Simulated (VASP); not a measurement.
# Quasiparticle energies of AlN in VASP, part 8 of 8

Aim: the quasiparticle gap of AlN, and what it costs to get it. The cell is of the wurtzite type, one of the forms listed for this formula. The start is a cell from a database of measured crystal structures.

VASP 6.6.1, plane waves and PAW; the level of theory is named at each step.

So far, quasiparticle gap on the mesh (eV): step 5 (evGW0, evGW0 on LDA) 6.14; step 6 (evGW, evGW on LDA) 6.57; step 7 (QPGW0, QPGW0 on LDA) 6.19. Also gap on the k-mesh (eV): step 4 (empty bands, functional LDA) 4.21; step 9 (another starting point, HSE06) 5.55.

The database entry behind the starting cell differs from later determinations by our own check (inner coordinate u about 0.002 short), so it need not match the best structure at ambient conditions.

### Step 11. G0W0

This step: G0W0 on HSE06; plane waves and PAW (Al_GW, N_GW) (VASP 6.6.1).

G0W0 keeps orbitals and screening fixed and shifts each of the lowest NBANDSGW levels once.

File INCAR:

```
SYSTEM = AlN
PREC = Accurate
ENCUT = 450
ISMEAR = 0
SIGMA = 0.01
LREAL = .FALSE.
LHFCALC = .TRUE.
AEXX = 0.25
GGA = PE
HFSCREEN = 0.2
LASPH = .TRUE.
NBANDS = 232
PRECFOCK = Fast
ALGO = EVGW0
NELMGW = 1
ENCUTGW = 180
NOMEGA = 48
NBANDSGW = 16
LWAVE = .FALSE.
LCHARG = .FALSE.
```

File POSCAR:

```
AlN
1.0
    3.1130000000      0.0000000000      0.0000000000
   -1.5565000000      2.6959370820      0.0000000000
    0.0000000000      0.0000000000      4.9810000000
Al N
2 2
Direct
    0.6666666667      0.3333333333      0.4990517037
    0.3333333333      0.6666666667      0.9990517037
    0.6666666667      0.3333333333      0.8809482963
    0.3333333333      0.6666666667      0.3809482963
```

File KPOINTS:

```
Automatic mesh
0
Gamma
6 6 4
0 0 0
```

Potentials, in the order of the species: Al_GW and N_GW (LDA family, release 64).

The run starts from files that an earlier step left in the folder.

Command:

```
$ mpirun -np 4 vasp_std
```

What it wrote:

```text
[banner, memory and clock lines left out]
running    4 mpi-ranks, on    1 nodes
 distrk:  each k-point on    4 cores,    1 groups
 distr:  one band on    1 cores,    4 groups

 POSCAR found type information on POSCAR AlN
 POSCAR found :  2 types and       4 ions
 [... a notice as in an earlier step ...]

 [... a notice as in an earlier step ...]

 LDA part: xc-table for (Slater+PW92), standard interpolation
 found WAVECAR, reading the header
 POSCAR, INCAR and KPOINTS ok, starting setup
 FFT: planning ... GRIDC
 FFT: planning ... GRID_SOFT
 FFT: planning ... GRID
 reading WAVECAR
 the WAVECAR file was read successfully
 initial charge from wavefunction
 available memory per node:     69.57 GB, setting MAXMEM to     71241

 The Fermi energy was updated, please check that it is located mid-gap
 values below the HOMO (VB) or above the LUMO (CB) will cause erroneous energies
 E-fermi :   7.1501

 calculate exact exchange contribution
 the WAVEDER file was read successfully
energies w=
    0.000    0.000    0.870    0.000    1.736    0.000    2.596    0.000
    3.445    0.000    4.283    0.000    5.106    0.000    5.916    0.000
    6.710    0.000    7.489    0.000    8.254    0.000    9.007    0.000
    9.750    0.000   10.483    0.000   11.210    0.000   11.932    0.000
   12.654    0.000   13.377    0.000   14.104    0.000   14.840    0.000
   15.588    0.000   16.351    0.000   17.134    0.000   17.943    0.000
   18.783    0.000   19.660    0.000   20.582    0.000   21.558    0.000
   22.597    0.000   23.713    0.000   24.919    0.000   26.235    0.000
   27.682    0.000   29.290    0.000   31.095    0.000   33.144    0.000
   35.497    0.000   38.241    0.000   41.489    0.000   45.404    0.000
   50.225    0.000   56.315    0.000   64.253    0.000   75.027    0.000
   90.468    0.000  114.388    0.000  156.271    0.000  248.044    0.000
 responsefunction array rank=     248
 LDA part: xc-table for (Slater+PW92), standard interpolation

 min. memory requirement per mpi rank    358.1 MB, per node   1432.4 MB

 allocating  12 responsefunctions rank=   248
 shmem allocating  48 responsefunctions rank=   248
 response function shared by NCSHMEM nodes    1
 Doing           12  frequencies on each core in blocks of           48
NQ=   1    0.0000    0.0000    0.0000,
|.........|.........|.........|.........|.........|.........|.........|.........
 performed        672000 updates of chi_q(r,r)
 total number of BLAS operations        322.69 Gflops
NQ=   2    0.1667    0.0000    0.0000,
|.........|.........|.........|.........|.........|.........|.........|.........
 performed       1856000 updates of chi_q(r,r)
 total number of BLAS operations        850.36 Gflops
NQ=   3    0.3333    0.0000    0.0000,
|.........|.........|.........|.........|.........|.........|.........|.........
 performed       3040000 updates of chi_q(r,r)
 total number of BLAS operations       1351.54 Gflops
NQ=   4    0.5000    0.0000    0.0000,
|.........|.........|.........|.........|.........|.........|.........|.........
 performed       3956000 updates of chi_q(r,r)
 total number of BLAS operations       1713.08 Gflops
NQ=   5    0.1667    0.1667    0.0000,
|.........|.........|.........|.........|.........|.........|.........|.........
 performed       5184000 updates of chi_q(r,r)
 total number of BLAS operations       2210.75 Gflops
NQ=   6    0.3333    0.1667    0.0000,
|.........|.........|.........|.........|.........|.........|.........|.........
 performed       6590000 updates of chi_q(r,r)
 total number of BLAS operations       2811.37 Gflops
NQ=   7    0.3333    0.3333    0.0000,
|.........|.........|.........|.........|.........|.........|.........|.........
 performed       7388000 updates of chi_q(r,r)
 total number of BLAS operations       3126.08 Gflops
NQ=   8    0.0000    0.0000    0.2500,
|.........|.........|.........|.........|.........|.........|.........|.........
 performed       8111000 updates of chi_q(r,r)
 total number of BLAS operations       3440.51 Gflops
NQ=   9    0.1667    0.0000    0.2500,
|.........|.........|.........|.........|.........|.........|.........|.........
 performed       9428000 updates of chi_q(r,r)
 total number of BLAS operations       4027.72 Gflops
NQ=  10    0.3333    0.0000    0.2500,
|.........|.........|.........|.........|.........|.........|.........|.........
 performed      10745000 updates of chi_q(r,r)
 total number of BLAS operations       4580.61 Gflops
NQ=  11    0.5000    0.0000    0.2500,
|.........|.........|.........|.........|.........|.........|.........|.........
 performed      11795000 updates of chi_q(r,r)
 total number of BLAS operations       5025.23 Gflops
NQ=  12    0.1667    0.1667    0.2500,
|.........|.........|.........|.........|.........|.........|.........|.........
 performed      13201000 updates of chi_q(r,r)
 total number of BLAS operations       5636.30 Gflops
NQ=  13    0.3333    0.1667    0.2500,
|.........|.........|.........|.........|.........|.........|.........|.........
 performed      14786000 updates of chi_q(r,r)
 total number of BLAS operations       6289.75 Gflops
NQ=  14    0.3333    0.3333    0.2500,
|.........|.........|.........|.........|.........|.........|.........|.........
 performed      15658000 updates of chi_q(r,r)
 total number of BLAS operations       6652.57 Gflops
NQ=  15    0.0000    0.0000    0.5000,
|.........|.........|.........|.........|.........|.........|.........|.........
 performed      16330000 updates of chi_q(r,r)
 total number of BLAS operations       6898.77 Gflops
NQ=  16    0.1667    0.0000    0.5000,
|.........|.........|.........|.........|.........|.........|.........|.........
 performed      17514000 updates of chi_q(r,r)
 total number of BLAS operations       7435.42 Gflops
NQ=  17    0.3333    0.0000    0.5000,
|.........|.........|.........|.........|.........|.........|.........|.........
 performed      18698000 updates of chi_q(r,r)
 total number of BLAS operations       7910.79 Gflops
NQ=  18    0.5000    0.0000    0.5000,
|.........|.........|.........|.........|.........|.........|.........|.........
 performed      19614000 updates of chi_q(r,r)
 total number of BLAS operations       8292.14 Gflops
NQ=  19    0.1667    0.1667    0.5000,
|.........|.........|.........|.........|.........|.........|.........|.........
 performed      20842000 updates of chi_q(r,r)
 total number of BLAS operations       8821.25 Gflops
NQ=  20    0.3333    0.1667    0.5000,
|.........|.........|.........|.........|.........|.........|.........|.........
 performed      22248000 updates of chi_q(r,r)
 total number of BLAS operations       9406.38 Gflops
NQ=  21    0.3333    0.3333    0.5000,
|.........|.........|.........|.........|.........|.........|.........|.........
 performed      23046000 updates of chi_q(r,r)
 total number of BLAS operations       9738.33 Gflops
 resolving degeneracies of screened two electron integrals

 calculate QP shifts <psi_nk| G(iteration)W_0 |psi_nk>: iteration 1
 entering main loop
```

It took 9.8 min on 4 MPI ranks of Intel Xeon Platinum 8488C (Sapphire Rapids), shared host; peak memory 1.9 GiB; 33 min of CPU time.

From OUTCAR (step 11):

```text
   NELECT =      16.0000    total number of electrons

 E-fermi :   7.1501

 QP shifts <psi_nk| G(iteration)W_0 |psi_nk>: iteration 1
 for sc-GW calculations column KS-energies equals QP-energies in previous step
 and V_xc(KS)=  KS-energies - (<T + V_ion + V_H > + <T+V_H+V_ion>^1  + <V_x>^1)
 k-point   1 :       0.0000    0.0000    0.0000
  band No.  KS-energies  QP-energies   sigma(KS)   V_xc(KS)     V^pw_x(r,r')   Z            occupation Imag(sigma)
    ...
      5       3.4040       2.9393     -17.8565     -17.2768     -20.6218       0.8016       2.0000       0.0955
      6       4.1294       3.7042     -18.1977     -17.6697     -20.8233       0.8054       2.0000       0.0927
      7       4.1294       3.7042     -18.1977     -17.6697     -20.8233       0.8054       2.0000       0.0927
      8       4.3741       3.9736     -18.2446     -17.7471     -20.8182       0.8049       2.0000       0.0909
      9       9.9260      10.4362     -11.2595     -11.8706      -7.5332       0.8348       0.0000      -0.0597
     10      12.4747      13.0110      -9.6809     -10.3194      -5.5587       0.8399       0.0000      -0.0744
     11      16.8450      17.3783     -11.9955     -12.6735      -6.8137       0.7866       0.0000      -0.1366
     12      17.1074      17.6005      -8.5550      -9.1497      -3.9061       0.8292       0.0000      -0.1074
    ...

 k-point   2 :       0.1667    0.0000    0.0000
  band No.  KS-energies  QP-energies   sigma(KS)   V_xc(KS)     V^pw_x(r,r')   Z            occupation Imag(sigma)
    ...
      5       2.7696       2.2936     -17.3116     -16.7166     -20.0569       0.8001       2.0000       0.0973
      6       2.9804       2.4901     -17.5408     -16.9276     -20.3572       0.7996       2.0000       0.0970
      7       4.0387       3.6089     -18.1845     -17.6503     -20.8340       0.8045       2.0000       0.0931
      8       4.1823       3.7691     -18.1344     -17.6205     -20.7432       0.8040       2.0000       0.0914
      9      11.2552      11.8019     -11.7796     -12.4404      -7.9369       0.8273       0.0000      -0.0626
     10      13.5896      14.1419      -9.8955     -10.5579      -5.6376       0.8339       0.0000      -0.0793
     11      15.1779      15.6424      -9.9523     -10.5210      -5.3149       0.8167       0.0000      -0.1054
     12      15.7420      16.2401      -9.5458     -10.1506      -4.9281       0.8235       0.0000      -0.1028
    ...

[... 9 parts as in an earlier step ...]

[... 7 further parts left out ...]
```

This step gave:

```yaml
quasiparticle_gap_on_the_mesh: 6.463 eV
smallest_direct_quasiparticle_gap_on_the_mesh: 6.463 eV
gap_of_the_starting_orbitals_on_the_mesh: 5.552 eV
```

GW takes the gap from 5.552 to 6.463 eV. That is +626 meV against the one-shot pass on LDA. The value holds for 232 bands, ENCUTGW = 180 eV and this mesh, and isn't shown to be converged in them.

### Step 12. Summary

This step: GW series: evGW0 on LDA, evGW on LDA, QPGW0 on LDA, G0W0 on HSE06; plane waves and PAW (VASP 6.6.1).

Derived from the runs above.

Cost is wall time times ranks on a shared host, with the step that makes the empty bands. GW runs:

```
        level  bands  ENCUTGW (eV)  NOMEGA  k mesh  starting gap (eV)  quasiparticle gap (eV)  direct gap (eV)  cost (core minutes)
 evGW0 on LDA    232           180      48   6x6x4              4.209                   6.136            6.136                75.16
  evGW on LDA    232           180      48   6x6x4              4.209                   6.565            6.565                76.49
 QPGW0 on LDA    232           180      48   6x6x4              4.209                   6.186            6.186                330.5
G0W0 on HSE06    232           180      48   6x6x4              5.552                   6.463            6.463                  165
```

### Step 13. Outcome

| Quantity | Value |
| --- | --- |
| evGW0 on LDA, 232 bands, ENCUTGW 180 eV, NOMEGA 48, mesh 6×6×4 | 4.209 → 6.136 eV |
| evGW on LDA, 232 bands, ENCUTGW 180 eV, NOMEGA 48, mesh 6×6×4 | 4.209 → 6.565 eV |
| QPGW0 on LDA, 232 bands, ENCUTGW 180 eV, NOMEGA 48, mesh 6×6×4 | 4.209 → 6.186 eV |
| G0W0 on HSE06, 232 bands, ENCUTGW 180 eV, NOMEGA 48, mesh 6×6×4 | 5.552 → 6.463 eV |

evGW0 gives a quasiparticle gap of 6.136 eV on the mesh, 1.93 eV over the LDA gap on the same mesh. On mesh and path the starting valence top lies at Γ and the conduction bottom at Γ, so the starting gap is direct. Both points lie on the GW mesh. Over the final values of the levels run here the gap spans 6.14 to 6.57 eV. In evGW0 the first pass, which is the one-shot result, gives 5.836 eV and pass 4 gives 6.136 eV; the last pass changed the gap by +7 meV, so the loop is converged. In evGW the first pass, which is the one-shot result, gives 5.836 eV and pass 4 gives 6.565 eV; the last pass changed the gap by +45 meV, so more passes would move it further. In QPGW0 the first pass gives 5.836 eV and pass 4 gives 6.186 eV; the last pass changed the gap by +16 meV, so more passes would move it further. One-shot gaps: 5.836 eV from LDA and 6.463 eV from HSE06. The starting gaps span 1.34 eV and the one-shot gaps 0.63 eV. Bands, response cutoff and mesh weren't tested for convergence. The given cell is kept, although it stands at -6.4 GPa at LDA and ENCUT = 450 eV, which holds the mismatch of the given cell with this functional and any basis-set error; the relaxation of the atoms, at LDA and ENCUT = 520 eV, gave -3.6 GPa. Not tabulated here, as repeats of values shown or as unfit to read for their mesh, reference level or band range: gaps (empty bands, relaxation); eps2 curves (empty bands); eps1 curves and static values (empty bands).

### Rerun on a finer frequency grid

The main run discussed here is shown in an earlier part, not in this one.

The frequency grid of the run of evGW0 on LDA for AlN with 232 bands and a gap of 6.136 eV drew no warning, which doesn't mean that it is fine enough. The input set NOMEGA = 48 and nothing else about the grid, which reaches 227 eV with a spacing of 0.66 eV near 10 eV. A coarse grid also brings a wide broadening, because the default CSHIFT goes as OMEGAMAX/NOMEGA, and that shifts the quasiparticle levels.

The cure is more frequencies, with the end of the grid's dense part (OMEGAMAX) set by hand. CSHIFT is fixed as well, or the broadening would change with every grid. After a fresh ground state and empty bands, the GW step runs with these changes:

```diff
-NOMEGA = 48
+NOMEGA = 384
+KPAR = 2
+MAXMEM = 1400
+OMEGAMAX = 30
+CSHIFT = 0.2
```

MAXMEM only caps each rank's memory and KPAR shares the k points among the ranks. Started by `mpirun -np 16 vasp_std`, it gives these band edges in OUTCAR:

```text
 k-point   1 :       0.0000    0.0000    0.0000
  band No. old QP-enery  QP-energies   sigma(KS)   T+V_ion+V_H  V^pw_x(r,r')   Z            occupation Imag(sigma)
    ...
      8       4.0622       4.0564     -17.9756      22.0303     -20.7284       0.7811       2.0000       0.0143
      9      10.1658      10.1663     -11.8534      22.0198      -7.9437       0.8163       0.0000      -0.0418
```

All runs of the test:

| run | NOMEGA | OMEGAMAX (eV) | CSHIFT (eV) | spacing near 10 eV (eV) | gap (eV) | wall time |
| --- | --- | --- | --- | --- | --- | --- |
| first run | 48 | default | default | 0.66 | 6.136 | 19 min |
| the same again | 48 | default | default | 0.66 | 6.136 | 8.9 min |
| test | 192 | 30 | 0.4 | 0.30 | 6.123 | 11 min |
| test | 192 | 30 | 0.2 | 0.30 | 6.110 | 9.3 min |
| rerun | 384 | 30 | 0.2 | 0.15 | 6.110 | 13 min |

Doubling the grid from 192 to 384 points moves the gap by under 1 meV. Halving the broadening from 0.4 to 0.2 eV moves it by 13 meV. That leaves about 0.02 eV of doubt from the frequency integration. The first run was on 4 MPI ranks of Intel Xeon Platinum 8488C (Sapphire Rapids), shared host. The new runs used another build of VASP 6.6.1, on 16 MPI ranks of AMD EPYC (Zen 3) in a virtual machine, shared host.

Each of these GW runs was repeated in this way:

| run | first gap (eV) | rerun (eV) | change (eV) | NOMEGA | last doubling (eV) | wall time, on various hosts |
| --- | --- | --- | --- | --- | --- | --- |
| evGW0 on LDA | 6.136 | 6.110 | -0.026 | 48 → 384 | 0.000 | 19 min (4 ranks) → 13 min (16 ranks) |
| evGW on LDA | 6.565 | 6.540 | -0.025 | 48 → 384 | -0.001 | 19 min (4 ranks) → 17 min (16 ranks) |
| QPGW0 on LDA | 6.186 | 6.156 | -0.031 | 48 → 384 | 0.000 | 82 min (4 ranks) → 43 min (4 ranks) |
| G0W0 on HSE06 (step 11) | 6.463 | 6.443 | -0.020 | 48 → 384 | 0.000 | 9.8 min (4 ranks) → 4 min (16 ranks) |

The gaps move by -0.031 to -0.020 eV. The reruns' values replace the first ones, but for the doubts below. Any other number above that rests on the quasiparticle levels is still that of the coarse grid. Convergence in the bands, the response cutoff and the k mesh is a separate matter, which this test doesn't settle.

- EvGW on LDA. The last of its 4 passes still moves the gap by 0.04 eV, so it hasn't reached self-consistency.
- QPGW0 on LDA. Iterated levels are sensitive to grid and broadening: over the finer runs of its series the gap ranges from 6.16 to 6.17 eV, so the rerun's is at least that uncertain.

[Lines on the potential files, build, host, timing and source positions are cut from VASP's logs without a mark.]

[Logs are printed without paths, hosts, clocks, repeated set-up lines and the standing remarks that a program may print on its own settings, such as how far it seeks lower states.]

[Hosts, paths, dates, database ids (printed as entryN), source tags and the programs' standing remarks are cut or masked in the printed files.]

[Pressures printed for these runs are not shown converged in the cutoff: they can be off by several GPa and have the wrong sign.]
